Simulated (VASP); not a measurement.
# HfO2 (Fm-3m) in VASP: notebook

HfO2 is run at these levels: PBE; tasks: G0W0 quasiparticle levels.

Program: VASP 6.6.1. These are calculated values, not measurements. Logs are shortened: lines on timing, memory, paths and dates and some standing lists are left out, and cuts for length are marked.

### 1 The cell of the first run

It takes space group Fm-3m (No. 225, cubic). The conventional cell has a = 5.058 Å, b = 5.058 Å, c = 5.058 Å, α = 90.00°, β = 90.00°, γ = 90.00°. Hf (site symmetry m-3m) has 8 O at 2.19 Å within 2.9 Å. Within 2.9 Å of O (site symmetry -43m) lie 4 Hf at 2.19 Å and 6 O at 2.53 Å.

### 2 G0W0 quasiparticle levels, PBE

POSCAR reads:

```
HfO2
1.0
    0.0000000000      2.5291823190      2.5291823190
    2.5291823190      0.0000000000      2.5291823190
    2.5291823190      2.5291823190      0.0000000000
Hf O
1 2
Direct
    0.0000000000      0.0000000000      0.0000000000
    0.2500000000      0.2500000000      0.2500000000
    0.7500000000      0.7500000000      0.7500000000
```

INCAR.step1 reads:

```
ALGO = Normal
EDIFF = 1E-8
ENCUT = 500
GGA = PE
ISMEAR = 0
LASPH = T
LCHARG = F
LREAL = F
LWAVE = T
NELM = 100
PREC = Accurate
SIGMA = 0.01
```

INCAR.step2 reads:

```
ALGO = Exact
EDIFF = 1E-8
ENCUT = 500
GGA = PE
ISMEAR = 0
ISTART = 1
LASPH = T
LCHARG = F
LOPTICS = T
LREAL = F
LWAVE = T
NBANDS = 52
NELM = 1
PREC = Accurate
SIGMA = 0.01
```

INCAR.step3 reads:

```
ALGO = EVGW0
EDIFF = 1E-8
ENCUT = 500
ENCUTGW = 60.0
GGA = PE
ISMEAR = 0
ISTART = 1
LASPH = T
LCHARG = F
LREAL = F
LWAVE = F
NBANDS = 52
NBANDSGW = 20
NELMGW = 1
NOMEGA = 48
PREC = Accurate
PRECFOCK = Fast
SIGMA = 0.01
```

KPOINTS reads:

```
k-points
0
Gamma
  4 4 4
```

Potentials or basis: VASP PAW PBE potentials, release 64 (Hf_sv_GW, O_GW).

On the command line:

```console
$ cat potpaw_PBE.64/Hf_sv_GW/POTCAR potpaw_PBE.64/O_GW/POTCAR > POTCAR
$ cp INCAR.step1 INCAR
$ mpirun -np 1 vasp_std > vasp.out
$ cp INCAR.step2 INCAR
$ mpirun -np 1 vasp_std > vasp.out
$ cp INCAR.step3 INCAR
$ mpirun -np 1 vasp_std > vasp.out
```

OUTCAR:

```text
EDIFF = 1E-8
   ENCUT = 500
   ENCUTGW = 60.0
   GGA = PE
   ISMEAR = 0
   ISTART = 1
   LASPH = T
   LREAL = F
   NELMGW = 1
   PREC = Accurate
   PRECFOCK = Fast

 ion  position               nearest neighbor table
   1  0.000  0.000  0.000-   3 2.19   3 2.19   3 2.19   2 2.19   2 2.19   2 2.19   3 2.19   2 2.19

   2  0.250  0.250  0.250-   1 2.19   1 2.19   1 2.19   1 2.19
   3  0.750  0.750  0.750-   1 2.19   1 2.19   1 2.19   1 2.19

  LATTYP: Found a face centered cubic cell.
 ALAT       =     5.0583646380

  Lattice vectors:

 A1 = (   0.0000000000,   2.5291823190,   2.5291823190)
 A2 = (   2.5291823190,   0.0000000000,   2.5291823190)
 A3 = (   2.5291823190,   2.5291823190,   0.0000000000)

Analysis of symmetry for initial positions (statically):
=====================================================================
 Subroutine PRICEL returns:
 Original cell was already a primitive cell.

 Routine SETGRP: Setting up the symmetry group for a
 face centered cubic supercell.

 Subroutine GETGRP returns: Found 48 space group operations
 (whereof 48 operations were pure point group operations)
 out of a pool of 48 trial point group operations.

The static configuration has the point symmetry O_h .

Analysis of symmetry for dynamics (positions and initial velocities):
=====================================================================
 Subroutine PRICEL returns:
 Original cell was already a primitive cell.

 Routine SETGRP: Setting up the symmetry group for a
 face centered cubic supercell.

 Subroutine GETGRP returns: Found 48 space group operations
 (whereof 48 operations were pure point group operations)
 out of a pool of 48 trial point group operations.

The dynamic configuration has the point symmetry O_h .

 Subroutine INISYM returns: Found 48 space group operations
 (whereof 48 operations are pure point group operations),
 and found     1 'primitive' translations

----------------------------------------------------------------------------------------

                                     Primitive cell

  volume of cell :      32.3572

  direct lattice vectors                    reciprocal lattice vectors
     0.000000000  2.529182319  2.529182319    -0.197692351  0.197692351  0.197692351
     2.529182319  0.000000000  2.529182319     0.197692351 -0.197692351  0.197692351
     2.529182319  2.529182319  0.000000000     0.197692351  0.197692351 -0.197692351

  length of vectors
     3.576803937  3.576803937  3.576803937     0.342413197  0.342413197  0.342413197

  position of ions in fractional coordinates (direct lattice)
     0.000000000  0.000000000  0.000000000
     0.250000000  0.250000000  0.250000000
     0.750000000  0.750000000  0.750000000

  ion indices of the primitive-cell ions
   primitive index   ion index
                 1           1
                 2           2
                 3           3

----------------------------------------------------------------------------------------

 KPOINTS: k-points

Automatic generation of k-mesh.
 Grid dimensions read from file:
 generate k-points for:    4    4    4

 Generating k-lattice:

  Cartesian coordinates                     Fractional coordinates (reciprocal lattice)
    -0.049423088  0.049423088  0.049423088     0.250000000  0.000000000  0.000000000
     0.049423088 -0.049423088  0.049423088     0.000000000  0.250000000  0.000000000
     0.049423088  0.049423088 -0.049423088     0.000000000  0.000000000  0.250000000

  Length of vectors
     0.085603299  0.085603299  0.085603299

  Shift w.r.t. Gamma in fractional coordinates (k-lattice)
     0.000000000  0.000000000  0.000000000

 Subroutine IBZKPT returns following result:
 ===========================================

 Found      8 irreducible k-points:

 Following reciprocal coordinates:
            Coordinates               Weight
  0.000000  0.000000  0.000000      1.000000
  0.250000  0.000000  0.000000      8.000000
  0.500000  0.000000  0.000000      4.000000
  0.250000  0.250000  0.000000      6.000000
  0.500000  0.250000  0.000000     24.000000
 -0.250000  0.250000  0.000000     12.000000
  0.500000  0.500000  0.000000      3.000000
 -0.250000  0.500000  0.250000      6.000000
   k-points           NKPTS =      8   k-points in BZ     NKDIM =     64   number of bands    NBANDS=     52
   number of dos      NEDOS =    301   number of ions     NIONS =      3
   total plane-waves  NPLWV =  21952
   dimension x,y,z NGX =    28 NGY =   28 NGZ =   28
   dimension x,y,z NGXF=    56 NGYF=   56 NGZF=   56
   ions per type =               1   2
   NGX,Y,Z   is equivalent  to a cutoff of  13.01, 13.01, 13.01 a.u.
   NGXF,Y,Z  is equivalent  to a cutoff of  26.03, 26.03, 26.03 a.u.
 SYSTEM =  unknown system
   PREC   = accura    normal or accurate (medium, high low for compatibility)
   ISTART =      1    job   : 0-new  1-cont  2-samecut
   ICHARG =      0    charge: 1-file 2-atom 10-const
   ISPIN  =      1    spin polarized calculation?
   LNONCOLLINEAR =      F non collinear calculations
   LSORBIT =      F    spin-orbit coupling
   LASPH  =      T    aspherical Exc in radial PAW
   ENCUT  =  500.0 eV  36.75 Ry    6.06 a.u.   6.52  6.52  6.52*2*pi/ulx,y,z
   NELM   =     60;   NELMIN=  2; NELMDL=  0     # of ELM steps
   EDIFF  = 0.1E-07   stopping-criterion for ELM
   LREAL  =      F    real-space projection
   EDIFFG = 0.1E-06   stopping-criterion for IOM
   NSW    =      0    number of steps for IOM
   IBRION =     -1    ionic relax: 0-MD 1-quasi-New 2-CG
   NFREE  =      0    steps in history (QN), initial steepest desc. (CG)
   ISIF   =      0    stress and relaxation
   ISYM   =      3    0-nonsym 1-usesym 2-fastsym
   POTIM  = 0.5000    time-step for ionic-motion
   TEBEG  =    0.0;   TEEND  =   0.0 temperature during run
   PSTRESS=    0.0 pullay stress
   NELECT =      24.0000    total number of electrons
   NUPDOWN=      -1.0000    fix difference up-down
   EMIN   =  10.00;   EMAX   =-10.00  energy-range for DOS
   EFERMI =   0.00;   METHOD = LEGACY
   ISMEAR =     0;   SIGMA  =   0.01  broadening in eV -4-tet -1-fermi 0-gaus
   EFERMI_NEDOS =   21; number of points for ismear=-14 and -15
   IALGO  =     38    algorithm
   IMIX   =      4    mixing-type and parameters
     AMIX     =   0.40;   BMIX     =  1.00
     AMIX_MAG =   1.60;   BMIX_MAG =  1.00
  volume/ion in A,a.u.               =      10.79        72.79
  Fermi-wavevector in a.u.,A,eV,Ry     =   1.481910  2.800403 29.879166  2.196057
  Thomas-Fermi vector in A             =   2.595761
   LORBIT       =      0    0 simple, 1 ext, 2 COOP (PROOUT), +10 PAW based schemes
   GGA     = PE    functional components
   LHFCALC =     T    Hartree Fock is set to
   PRECFOCK=fast      Normal, Fast or Accurate (Low or Medium for compatibility)
   ENCUT4O =  -1.0   cutoff for four orbital integrals eV
   NKREDX  =     1    reduce k-point grid by
   NKREDY  =     1    reduce k-point grid by
   NKREDZ  =     1    reduce k-point grid by
   AEXX    =    1.0000 exact exchange contribution
   HFSCREEN=    0.0000 screening length (either q_TF or 0.3 A-1)
   HFSCREENC=   0.0000 screening length for correlation (either q_TF or 0.3 A-1)
   ENCUTFOCK=  -1.0 apply spherical cutoff to Coloumb kernel
   IVDW    =     0    specifies the selected vdW correction
   LEPSILON=     F    determine dielectric tensor
   LRPA    =     F    only Hartree local field effects (RPA)
   LRPAFORCE           =     F    calculate RPA forces
   ENCUTGW             =  60.0    cutoff for response function in eV
   ENCUTGWSOFT         =  48.0    soft cutoff for Coulomb kernel in GW response function in eV
   ENCUTLF             =  -1.0    cutoff for local field effects
   NELMGW              =     1    number of iterations in solving QP/BSE equation
   NELMHF              =     1    number of iterations in the inner HF iteration
   NKREDLFX            =     1    NKREDLFY  =   1   NKREDLFZ  =   1
 non-spin polarized calculation
 Gauss-broadening in eV      SIGMA  =   0.01
  energy-cutoff  :      500.00
  volume of cell :       32.36
 maximum number of plane-waves:       869
 NGX is ok and might be reduce to    28
  NGX = 16; NGY = 16; NGZ = 16
   NGX = 13   NGY = 13   NGZ = 13
 maximum number of plane-waves:        40
 NGX is ok and might be reduce to    10

 QP shifts <psi_nk| G(iteration)W_0 |psi_nk>: iteration 1
 for sc-GW calculations column KS-energies equals QP-energies in previous step
 and V_xc(KS)=  KS-energies - (<T + V_ion + V_H > + <T+V_H+V_ion>^1  + <V_x>^1)

 k-point   1 :       0.0000    0.0000    0.0000
  band No.  KS-energies  QP-energies   sigma(KS)   V_xc(KS)     V^pw_x(r,r')   Z            occupation Imag(sigma)

      1     -54.0972     -56.3362     -24.1095     -20.6396     -35.0659       0.6453       2.0000       1.7960
      2     -22.5633     -24.6665     -22.0373     -19.3339     -28.0515       0.7780       2.0000       0.6659
      3     -22.5633     -24.6665     -22.0373     -19.3339     -28.0515       0.7780       2.0000       0.6659
      4     -22.5633     -24.6665     -22.0373     -19.3339     -28.0515       0.7780       2.0000       0.6659
      5     -11.7552     -13.8552     -21.4508     -18.5346     -30.3609       0.7201       2.0000       1.4802
      6      -8.6489     -10.9042     -23.7207     -20.7255     -32.0627       0.7530       2.0000       1.1967
[... 12 lines left out ...]
     19      21.2480      22.1467      -9.1637     -10.2398      -4.2969       0.8352       0.0000      -0.4642
     20      21.2480      22.1467      -9.1637     -10.2398      -4.2969       0.8352       0.0000      -0.4642

 k-point   2 :       0.2500    0.0000    0.0000
  band No.  KS-energies  QP-energies   sigma(KS)   V_xc(KS)     V^pw_x(r,r')   Z            occupation Imag(sigma)

      1     -54.0899     -56.3389     -24.1150     -20.6445     -35.0654       0.6480       2.0000       1.7914
      2     -22.7968     -24.8752     -21.8750     -19.1691     -28.1330       0.7681       2.0000       0.8001
      3     -22.5886     -24.6979     -22.0278     -19.3163     -28.0617       0.7779       2.0000       0.6831
      4     -22.5886     -24.6979     -22.0278     -19.3163     -28.0617       0.7779       2.0000       0.6831
      5     -11.0436     -13.1834     -21.9312     -19.0049     -30.5733       0.7312       2.0000       1.3833
      6      -9.1893     -11.4101     -23.2628     -20.3012     -31.6578       0.7499       2.0000       1.2371
[... 12 lines left out ...]
     19      19.7772      20.6929     -11.1062     -12.2221      -6.2206       0.8206       0.0000      -0.4598
     20      23.2083      24.3203      -9.7091     -11.0500      -4.6117       0.8293       0.0000      -0.5680
[... 102 lines left out ...]
      3     -22.6903     -24.8092     -21.9811     -19.2376     -28.0908       0.7723       2.0000       0.7517
      4     -22.6903     -24.8092     -21.9811     -19.2376     -28.0908       0.7723       2.0000       0.7517
      5     -10.0087     -12.1586     -22.6990     -19.7758     -31.3118       0.7354       2.0000       1.3122
      6      -9.5495     -11.7493     -23.1300     -20.2053     -31.2446       0.7522       2.0000       1.1803
[... 12 lines left out ...]
     19      20.9286      22.0035     -11.9458     -13.2717      -6.7927       0.8107       0.0000      -0.5936
     20      22.1130      23.1974     -11.3271     -12.6408      -5.9906       0.8254       0.0000      -0.8170

 k-point   8 :      -0.2500    0.5000    0.2500
  band No.  KS-energies  QP-energies   sigma(KS)   V_xc(KS)     V^pw_x(r,r')   Z            occupation Imag(sigma)

      1     -54.0780     -56.3745     -24.1232     -20.6528     -35.0644       0.6617       2.0000       1.7835
      2     -22.8684     -24.9466     -21.8389     -19.1309     -28.1654       0.7674       2.0000       0.8399
      3     -22.8684     -24.9466     -21.8389     -19.1309     -28.1654       0.7674       2.0000       0.8399
      4     -22.6927     -24.8076     -21.9760     -19.2334     -28.0859       0.7711       2.0000       0.7511
      5      -9.7727     -11.9429     -22.9245     -19.9984     -31.2763       0.7417       2.0000       1.2428
      6      -9.7727     -11.9429     -22.9245     -19.9984     -31.2763       0.7417       2.0000       1.2428
[... 12 lines left out ...]
     19      21.2871      22.3140     -12.9863     -14.2431      -7.8595       0.8171       0.0000      -0.5789
     20      23.1026      24.5116     -11.5996     -13.3301      -6.2419       0.8142       0.0000      -0.6507
```

Wall time 2.6 min (1 thread of Intel Xeon 8259CL, shared host); peak memory 0.28 GiB.

What came out:

```yaml
Quasiparticle_gap: 5.09 eV
Least_direct_quasiparticle_gap: 5.09 eV
Band_gap_of_the_starting_levels_on_the_mesh: 3.81 eV
Least_direct_gap_of_the_starting_levels_on_the_mesh: 3.81 eV
```

Caveat: the k points lie up to 0.54 Å⁻¹ apart; screening cutoff and mesh are small and nothing is extrapolated, so the quasiparticle values aren't converged; spin-orbit coupling is left out, which moves the levels of the heavy elements.

(Continued in part 2 of 2.)

A second look at the settings:

There is a fault in the input of one of the VASP runs behind these results (HfO2, GW on PBE, 4×4×4 mesh). The frequency grid, with NOMEGA = 48 and OMEGAMAX left to VASP, is too coarse. By default VASP stretches the grid to reach the deepest valence level, and Hf_sv_GW holds deep semicore states, so few points are left for the transitions near the gap.

So the calculation was run again with these lines in the INCAR, and nothing else changed:

```
NOMEGA = 96
OMEGAMAX = 30
```

A third run, with NOMEGA = 192, tests whether that is enough.

|  | first run | second run | third run |
| --- | --- | --- | --- |
| quasiparticle gap (eV) | 5.09 | 4.99 | 4.98 |

The coarse grid made the gap 0.10 eV wider than the second run's. Refining further moves it by only 0.01 eV, so about 4.98 eV is the value to keep from these settings. The k mesh, the bands and the response cutoff are unchanged, so this says nothing about their convergence.

All runs used VASP 6.6.1, the later ones in a build with local bug fixes that don't change this comparison. The second took 62 s on one core of an Intel Xeon 6975P-C, on a shared host.
